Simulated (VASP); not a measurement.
**SnSe2: phonons from a supercell**

Wanted: whether SnSe2 is dynamically stable, and its vibrational spectrum. The start is a cell from a database of measured crystal structures.

Program: VASP 6.6.1. Level of theory: PBEsol; plane waves and PAW (Sn_d, Se). Results are calculated unless marked as measured.

Report form: the programs' logs are mostly left out.

## 1. Starting point

The structure is trigonal, space group P-3m1 (No. 164). Conventional cell: a = 3.811 Å, b = 3.811 Å, c = 6.136 Å, α = 90.00°, β = 90.00°, γ = 120.00°. Sn has 6 Se at 2.68 Å nearest. Se has 3 Sn at 2.68 Å nearest. Farther neighbours and most contacts between anions are not listed.

## 2. Relax the host

Cell and atoms are relaxed first, so that later runs start from this functional's own cell.

Input file INCAR:

```
SYSTEM = SnSe2
PREC = Accurate
ENCUT = 350
EDIFF = 1E-06
NELM = 120
ISMEAR = 0
SIGMA = 0.05
LREAL = .FALSE.
ALGO = Normal
GGA = PS
NBANDS = 19
LORBIT = 11
LWAVE = .FALSE.
LCHARG = .FALSE.
KPAR = 4
IBRION = 2
NSW = 40
ISIF = 3
EDIFFG = -0.02
POTIM = 0.4
```

Input file POSCAR:

```
SnSe2
1.0
    3.8110000000      0.0000000000      0.0000000000
   -1.9055000000      3.3004228138      0.0000000000
    0.0000000000      0.0000000000      6.1360000000
Sn Se
1 2
Direct
    0.0000000000      0.0000000000      0.0000000000
    0.6666666667      0.3333333333      0.7510000000
    0.3333333333      0.6666666667      0.2490000000
```

Input file KPOINTS:

```
Automatic mesh
0
Gamma
6 6 3
0 0 0
```

Potentials, in the order of the species: Sn_d and Se (PBE family, release 64).

Started as:

```
> mpirun -np 4 vasp_std
```

Run time: 7.6 s. Hardware: 4 MPI ranks of Intel Xeon 6975P-C (Granite Rapids), shared host; peak memory 0.63 GiB.

The gap is read on the k-mesh alone, so it is an upper bound where the band edges lie off the mesh. The PAW data sets were made with PBE, which is usual practice but a small mismatch for other functionals. The run keeps the 12 symmetry operations of its start, so it cannot find a distortion of lower symmetry.

The steps of the relaxation:

```
step  energy less that of the first step (eV)  largest force (eV/Å)  pressure (GPa)  volume (Å³)
   1                                   0.0000                0.5916            2.54        77.18
   2                                  -0.0245                0.1184           -1.49        80.88
   3                                  -0.0307                0.0916           -0.33        79.70
   4                                  -0.0332                0.0542           -0.20        79.36
   5                                  -0.0341                0.0203           -0.07        79.07
   6                                  -0.0341                0.0150           -0.04        79.02
```

| conventional cell, symmetrised | before | after | change |
| --- | --- | --- | --- |
| a (Å) | 3.811 | 3.816 | +0.1 % |
| b (Å) | 3.811 | 3.816 | +0.1 % |
| c (Å) | 6.136 | 6.267 | +2.1 % |
| volume (Å³/atom) | 25.73 | 26.34 | +2.4 % |

The atoms that moved most (Å, as changes of fractional coordinates times the final cell):

```csv
atom,dx,dy,dz,length
Se2,0.000,0.000,-0.025,0.025
Se3,0.000,0.000,0.025,0.025
```

The relaxed structure:

```cif
data_structure
_symmetry_space_group_name_H-M 'P 1'
_symmetry_Int_Tables_number 1
_cell_length_a 3.8157
_cell_length_b 3.8157
_cell_length_c 6.2672
_cell_angle_alpha 90.000
_cell_angle_beta 90.000
_cell_angle_gamma 120.000
_cell_volume 79.02
loop_
_atom_site_label
_atom_site_type_symbol
_atom_site_fract_x
_atom_site_fract_y
_atom_site_fract_z
_atom_site_occupancy
Sn1 Sn 0.00000 0.00000 0.00000 1
Se2 Se 0.66667 0.33333 0.74709 1
Se3 Se 0.33333 0.66667 0.25291 1
```

A gap read on the k-mesh alone can miss the band edges.

This step gave:

* electronic cycles: 43
* electrons: 26
* free energy (TOTEN): -12.95 eV
* Fermi energy: 4.003 eV
* pressure: -0.04087 GPa
* labelled metallic, from the levels on this mesh: no
* gap on the k-mesh: 0.6060 eV
* least direct gap on the k-mesh: 1.115 eV

The run ended after 6 ionic steps, 0.034 eV below its first step, once forces and stress met EDIFFG = -0.02.

## 3. Tight relaxation

Force constants are second derivatives, so residual forces and stress must first be far smaller than in an ordinary relaxation. Mesh differs from the relaxation before, which can move the cell too.

Input file INCAR:

```
SYSTEM = SnSe2
PREC = Accurate
ENCUT = 350
EDIFF = 1E-08
NELM = 120
ISMEAR = 0
SIGMA = 0.05
LREAL = .FALSE.
ALGO = Fast
GGA = PS
NBANDS = 19
LORBIT = 11
LWAVE = .FALSE.
LCHARG = .FALSE.
KPAR = 4
IBRION = 1
NSW = 30
ISIF = 3
EDIFFG = -0.002
POTIM = 0.4
```

Input file POSCAR:

```
SnSe2
1.0
    3.8156891788      0.0000000000      0.0000000000
   -1.9078445894      3.3044837618      0.0000000000
    0.0000000000      0.0000000000      6.2671520252
Sn Se
1 2
Direct
    0.0000000000      0.0000000000      0.0000000000
    0.6666666667      0.3333333333      0.7470895986
    0.3333333333      0.6666666667      0.2529104014
```

Input file KPOINTS:

```
Automatic mesh
0
Gamma
8 8 5
0 0 0
```

Started as:

```
> mpirun -np 4 vasp_std
```

Elapsed: 37 s, on 4 MPI ranks; peak memory 0.7 GiB; 2.4 min of CPU time.

The steps of the relaxation:

```
step  energy less that of the first step (eV)  largest force (eV/Å)  pressure (GPa)  volume (Å³)
   1                                   0.0000                0.0472           -0.10        79.02
   2                                  -0.0002                0.0483           -0.04        78.88
   3                                  -0.0006                0.0358           -0.07        78.78
   4                                   0.0000                0.0417           -0.09        79.00
   5                                  -0.0002                0.0397           -0.09        78.94
   6                                  -0.0029                0.0105            0.03        77.46
   7                                  -0.0029                0.0057           -0.03        77.55
   8                                  -0.0029                0.0067           -0.01        77.51
   9                                  -0.0029                0.0050           -0.02        77.43
  10                                  -0.0030                0.0042            0.00        77.26
  11                                  -0.0030                0.0027           -0.01        77.28
  12                                  -0.0030                0.0024           -0.01        77.27
  13                                  -0.0030                0.0012            0.00        77.22
```

```
conventional cell, symmetrised  before  after  change
                         a (Å)   3.816  3.818  +0.1 %
                         b (Å)   3.816  3.818  +0.1 %
                         c (Å)   6.267  6.116  -2.4 %
              volume (Å³/atom)   26.34  25.74  -2.3 %
```

The atoms that moved most (Å, as changes of fractional coordinates times the final cell):

| atom | dx | dy | dz | length |
| --- | --- | --- | --- | --- |
| Se2 | 0.000 | 0.000 | -0.041 | 0.041 |
| Se3 | 0.000 | 0.000 | 0.041 | 0.041 |

Final coordinates:

```
Sn Se
1.0
     3.81824    0.00000    0.00000
    -1.90912    3.30669    0.00000
     0.00000    0.00000    6.11581
Sn Se
1 2
Direct
  0.00000 0.00000 0.00000
  0.66667 0.33333 0.74041
  0.33333 0.66667 0.25959
```

Numbers from this step:

* electronic cycles: 136
* free energy (TOTEN): -12.98 eV
* Fermi energy: 4.390 eV
* pressure: 0.001706 GPa
* gap on the k-mesh: 0.5775 eV
* least direct gap on the k-mesh: 0.9369 eV

The run ended after 13 ionic steps, 0.003 eV below its first step, once forces and stress met EDIFFG = -0.002.

## 4. Born charges and dielectric tensor

In a polar insulator long-range dipole fields split longitudinal from transverse optical modes; these two tensors supply that term.

Input file INCAR:

```
SYSTEM = SnSe2
PREC = Accurate
ENCUT = 350
EDIFF = 1E-08
NELM = 120
ISMEAR = 0
SIGMA = 0.05
LREAL = .FALSE.
ALGO = Normal
GGA = PS
NBANDS = 19
LWAVE = .FALSE.
LCHARG = .FALSE.
KPAR = 4
LEPSILON = .TRUE.
```

Input file POSCAR:

```
SnSe2
1.0
    3.8182361401      0.0000000000      0.0000000000
   -1.9091180700      3.3066894950      0.0000000000
    0.0000000000      0.0000000000      6.1158141488
Sn Se
1 2
Direct
    0.0000000000      0.0000000000      0.0000000000
    0.6666666667      0.3333333333      0.7404062048
    0.3333333333      0.6666666667      0.2595937952
```

KPOINTS is that of step 3.

Started as:

```
> mpirun -np 4 vasp_std
```

The job ended after 49 s (4 MPI ranks; peak memory 1.2 GiB).

Energies printed during the response cycles are not total energies of the cell. With a direct gap this small, the dielectric response converges slowly with the mesh, so tensor and charges are uncertain; a mesh that holds the point of the least gap tends to give too large a tensor.

Numbers from this step:

| Property | Result |
| --- | --- |
| Fermi energy | 4.39 eV |
| pressure | -0.01348 GPa |
| least direct gap on the k-mesh | 0.9368 eV |

Electronic dielectric tensor with local fields:

```
13.81  0.00  0.00
 0.00 13.81  0.00
 0.00  0.00 11.90
```

Born effective charge (e), principal values of the symmetric part by kind of site:

| atom | atoms with these values | low | middle | high | mean |
| --- | --- | --- | --- | --- | --- |
| Sn1 | 1 | 2.20 | 5.19 | 5.19 | 4.19 |
| Se2 | 2 | -2.59 | -2.59 | -1.10 | -2.10 |

In full for Sn1:

```
5.19 0.00 0.00
0.00 5.19 0.00
0.00 0.00 2.20
```

## 5. Force constants in the supercell

System of this step: SnSe2. The cell holds 54 atoms: 18 Sn and 36 Se. Cell: a = 11.455 Å, b = 11.455 Å, c = 12.232 Å, α = 90.0°, β = 90.0°, γ = 120.0°. It derives from SnSe2.

Each independent atom is moved by 0.015 Å both ways; the forces give the force constants out to half the supercell.

Input file INCAR:

```
SYSTEM = SnSe2
PREC = Accurate
ENCUT = 350
EDIFF = 1E-07
NELM = 120
ISMEAR = 0
SIGMA = 0.05
LREAL = Auto
ALGO = Fast
GGA = PS
NBANDS = 272
LWAVE = .FALSE.
LCHARG = .FALSE.
KPAR = 4
IBRION = 6
NSW = 1
NFREE = 2
POTIM = 0.015
ISIF = 0
ADDGRID = .TRUE.
```

Input file POSCAR:

```
SnSe2
1.0
   11.4547084203      0.0000000000      0.0000000000
   -5.7273542100      9.9200684850      0.0000000000
    0.0000000000      0.0000000000     12.2316282976
Sn Se
18 36
Direct
    0.0000000000      0.0000000000      0.0000000000
    0.0000000000      0.0000000000      0.5000000000
    0.0000000000      0.3333333333      0.0000000000
    0.0000000000      0.3333333333      0.5000000000
    0.0000000000      0.6666666667      0.0000000000
    0.0000000000      0.6666666667      0.5000000000
    0.3333333333      0.0000000000      0.0000000000
    0.3333333333      0.0000000000      0.5000000000
    0.3333333333      0.3333333333      0.0000000000
    0.3333333333      0.3333333333      0.5000000000
    0.3333333333      0.6666666667      0.0000000000
    0.3333333333      0.6666666667      0.5000000000
    0.6666666667      0.0000000000      0.0000000000
    0.6666666667      0.0000000000      0.5000000000
    0.6666666667      0.3333333333      0.0000000000
    0.6666666667      0.3333333333      0.5000000000
    0.6666666667      0.6666666667      0.0000000000
    0.6666666667      0.6666666667      0.5000000000
    0.2222222222      0.1111111111      0.3702031024
    0.2222222222      0.1111111111      0.8702031024
    0.2222222222      0.4444444444      0.3702031024
    0.2222222222      0.4444444444      0.8702031024
    0.2222222222      0.7777777778      0.3702031024
    0.2222222222      0.7777777778      0.8702031024
    0.5555555556      0.1111111111      0.3702031024
    0.5555555556      0.1111111111      0.8702031024
    0.5555555556      0.4444444444      0.3702031024
    0.5555555556      0.4444444444      0.8702031024
    0.5555555556      0.7777777778      0.3702031024
    0.5555555556      0.7777777778      0.8702031024
    0.8888888889      0.1111111111      0.3702031024
    0.8888888889      0.1111111111      0.8702031024
    0.8888888889      0.4444444444      0.3702031024
    0.8888888889      0.4444444444      0.8702031024
    0.8888888889      0.7777777778      0.3702031024
    0.8888888889      0.7777777778      0.8702031024
    0.1111111111      0.2222222222      0.1297968976
    0.1111111111      0.2222222222      0.6297968976
    0.1111111111      0.5555555556      0.1297968976
    0.1111111111      0.5555555556      0.6297968976
    0.1111111111      0.8888888889      0.1297968976
    0.1111111111      0.8888888889      0.6297968976
    0.4444444444      0.2222222222      0.1297968976
    0.4444444444      0.2222222222      0.6297968976
    0.4444444444      0.5555555556      0.1297968976
    0.4444444444      0.5555555556      0.6297968976
    0.4444444444      0.8888888889      0.1297968976
    0.4444444444      0.8888888889      0.6297968976
    0.7777777778      0.2222222222      0.1297968976
    0.7777777778      0.2222222222      0.6297968976
    0.7777777778      0.5555555556      0.1297968976
    0.7777777778      0.5555555556      0.6297968976
    0.7777777778      0.8888888889      0.1297968976
    0.7777777778      0.8888888889      0.6297968976
```

Input file KPOINTS:

```
Automatic mesh
0
Gamma
2 2 2
0 0 0
```

Started as:

```
> mpirun -np 4 vasp_std
```

It took 42 min on 4 MPI ranks; peak memory 9.5 GiB; 2.8 h of CPU time.

The last energy, forces, stress and levels in OUTCAR belong to the last displaced cell, not to the cell of POSCAR.

Numbers from this step:

```
electrons         : 468
lowest frequency  : -13.09 cm⁻¹
highest frequency : 252.5 cm⁻¹
```

With the long-range dipole term. Phonon branches along the path, in cm⁻¹:

| point | branch 1 | branch 2 | branch 3 | branch 4 | branch 5 | branch 6 | branch 7 | branch 8 | branch 9 |
| --- | --- | --- | --- | --- | --- | --- | --- | --- | --- |
| Γ | 0 | 0 | 0 | 120 | 120 | 144 | 181 | 198 | 245 |
| 0.53 of the way | 31 | 55 | 96 | 108 | 151 | 152 | 167 | 190 | 216 |
| M | 59 | 66 | 99 | 116 | 145 | 159 | 170 | 173 | 216 |
| 0.53 of the way | 51 | 87 | 114 | 124 | 142 | 158 | 168 | 178 | 203 |
| K | 51 | 107 | 107 | 146 | 146 | 152 | 154 | 188 | 188 |
| 0.53 of the way | 24 | 62 | 94 | 123 | 132 | 160 | 167 | 203 | 204 |
| Γ | 0 | 0 | 0 | 120 | 120 | 144 | 181 | 198 | 245 |
| 0.47 of the way | 14 | 14 | 19 | 113 | 113 | 148 | 148 | 181 | 252 |
| A | 23 | 23 | 29 | 107 | 107 | 151 | 151 | 181 | 252 |
| 0.53 of the way | 30 | 54 | 96 | 112 | 151 | 152 | 164 | 187 | 211 |
| L | 55 | 70 | 114 | 117 | 141 | 152 | 172 | 172 | 214 |
| 0.47 of the way | 55 | 89 | 112 | 127 | 132 | 156 | 168 | 177 | 206 |
| H | 57 | 109 | 109 | 137 | 137 | 152 | 159 | 190 | 190 |
| 0.47 of the way | 35 | 70 | 99 | 122 | 137 | 163 | 163 | 195 | 198 |
| A | 23 | 23 | 29 | 107 | 107 | 151 | 151 | 181 | 252 |
| jump to L | 55 | 70 | 114 | 117 | 141 | 152 | 172 | 172 | 214 |
| 0.47 of the way | 57 | 68 | 109 | 115 | 143 | 155 | 170 | 173 | 215 |
| M | 59 | 66 | 99 | 116 | 145 | 159 | 170 | 173 | 216 |
| jump to K | 51 | 107 | 107 | 146 | 146 | 152 | 154 | 188 | 188 |
| 0.53 of the way | 54 | 109 | 109 | 141 | 141 | 152 | 157 | 189 | 189 |
| H | 57 | 109 | 109 | 137 | 137 | 152 | 159 | 190 | 190 |

The phonon density of states has structure finer than the step of the table below, so its rows give means over 10 cm⁻¹, whole bins alone (the curve runs from -39.7 to 279 cm⁻¹). Peaks (cm⁻¹: height): 52.4: 0.0606, 112.5: 0.106, 139.1: 0.0623, 165.8: 0.106, 211.2: 0.0463.

The phonon density of states by frequency; means over each step:

frequency (cm⁻¹), phonon density of states (states/cm⁻¹/cell) and a bar:
```
      -30      0.000 
      -20      0.000 
      -10      0.003 #
        0      0.002 #
       10      0.008 ##
       20      0.013 ####
       30      0.016 #####
       40      0.025 ########
       50      0.050 ################
       60      0.031 ##########
       70      0.028 #########
       80      0.021 #######
       90      0.019 ######
      100      0.028 #########
      110      0.083 ##########################
      120      0.055 #################
      130      0.040 #############
      140      0.059 ##################
      150      0.053 #################
      160      0.096 ##############################
      170      0.085 ###########################
      180      0.046 ##############
      190      0.034 ###########
      200      0.035 ###########
      210      0.042 #############
      220      0.015 #####
      230      0.005 ##
      240      0.004 #
      250      0.002 #
      260      0.000 
      270      0.000
```

## 6. Summary of results

```
highest frequency : 252 cm⁻¹
lowest frequency  : -13.1 cm⁻¹
```

**Reading.** The spectrum reaches 252 cm⁻¹, and its lowest point lies at -13 cm⁻¹. The crystal is layered and no dispersion term is used, so the spacing and binding between its layers, and what hangs on them, are unreliable. At the wave vectors that fit the supercell, which are computed directly, every mode is real; only interpolated points are imaginary, so stability is left open here. Frequencies between the wave vectors that fit the supercell are interpolated.

## A fault in the set-up: too coarse a k mesh for the dielectric tensor

The dielectric tensor of the dielectric run in step 4 comes from a 8×8×5 mesh. It converges far more slowly with the k mesh than the energy does, because the transitions with the least energy weigh most and often lie in a small part of the zone. VASP doesn't warn of that, so only denser meshes can show it.

The rerun has a denser mesh.

KPOINTS:

```
Automatic mesh
0
Gamma
24 24 15
0 0 0
```

Before and after:

| run | k mesh | ε∞ xx | ε∞ zz | Born charge xx of the first Sn (e) | Born charge zz of the first Sn (e) | wall time |
| --- | --- | --- | --- | --- | --- | --- |
| first run | 8×8×5 | 13.813 | 11.898 | 5.188 | 2.195 | 49 s |
| the same again | 8×8×5 | 13.813 | 11.898 | 5.188 | 2.195 | 79 s |
| test | 12×12×8 | 12.979 | 11.497 | 5.133 | 2.219 | 4.7 min |
| test | 16×16×10 | 12.819 | 11.426 | 5.127 | 2.223 | 9.6 min |
| rerun | 24×24×15 | 12.778 | 11.395 | 5.126 | 2.223 | 32 min |

The last step of the series changes these results by at most 0.041 in ε∞ and 0.001 e, which is about how well the rerun is converged in this setting. The first run was on 4 MPI ranks of Intel Xeon 6975P-C (Granite Rapids), shared host. The new runs used another build of VASP 6.6.1, on 4 MPI ranks of AMD EPYC (Zen 3) in a virtual machine, shared host.

ε∞ xx goes from 13.813 to 12.778 (-7.5 %) and ε∞ zz goes from 11.898 to 11.395 (-4.2 %). The new values replace the first ones. The other numbers above are still those of the first settings.

[Lines on the potential files, build, host, timing and source positions are cut from VASP's logs without a mark.]

[Logs are printed without paths, hosts, clocks, repeated set-up lines and the standing remarks that a program may print on its own settings, such as how far it seeks lower states.]

[Hosts, paths, dates, database ids (printed as entryN), source tags and the programs' standing remarks are cut or masked in the printed files.]

[Runs that stopped without an error message from VASP are left out.]
